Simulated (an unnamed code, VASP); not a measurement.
Two plane-wave programs on MgO2

```xyz
3
Lattice="1.5785 0.9113 3.4619 -1.5785 0.9113 3.4619 0.0000 -1.8227 3.4619" Properties=species:S:1:pos:R:3 pbc="T T T"
Mg    0.0000    0.0000    0.0000
O     0.0000    0.0000    4.4567
O     0.0000    0.0000    5.9290
```

Alike in both runs: task single point; functional PBEsol; k mesh 6 × 6 × 6; no spin polarisation.

```csv
,VASP,unnamed code
version,VASP 6.6.1,unnamed code
potentials or method,"VASP PAW PBE potentials, release 64 (Mg_sv, O)","plane waves, PAW"
plane-wave cutoff (eV),600,420
occupations,"gaussian, width 0.01 eV",fixed
valence electrons in the cell,22,22
```

The unnamed code gave:

```
gap on the k mesh at the Fermi level (eV) : 2.43
rms of the force components (eV/Å)        : 0.047
```

What did VASP give for the same quantities?

gap on the k mesh at the Fermi level (eV): 2.41; rms of the force components (eV/Å): 0.022.

VASP's potentials were made for PBE, not for PBEsol. Atom by atom the forces differ by 0.069 eV/Å (rms over components).

Noted on VASP's run: the cutoff is short for stress, so the pressure is rough.

Checking the settings:

A setting needs another look in the VASP run above. ENCUT = 600 eV leaves little margin over the default cutoff (ENMAX) of the Mg_sv potential. An incomplete basis shows most in the stress, where it acts as a false pressure (Pulay stress), and so also in a relaxed cell. The usual choice for stresses is about 1.3 times the largest ENMAX.

So the calculation was run again with this line in the INCAR, and nothing else changed:

```
ENCUT = 650
```

|  | first run | second run |
| --- | --- | --- |
| pressure (GPa) | 0.61 | 0.33 |
| gap on the k mesh (eV) | 2.41 | 2.41 |
| largest force on an atom (eV/Å) | 0.047 | 0.038 |

With the change the pressure falls by 0.28 GPa. As far as this setting goes, the second run's values are the better ones. The other settings and the input cell are as before, and weren't tested.

Both runs used VASP 6.6.1, the later one in a build with local bug fixes that don't change this comparison.

Launch commands:

- VASP: `mpirun -np 1 vasp_std > vasp.out`
- unnamed code: `dft run input.yaml --threads 4 --pin off --max-ram 4608MiB --backend cpu --events-out ev --progress --plain --runs-dir out`
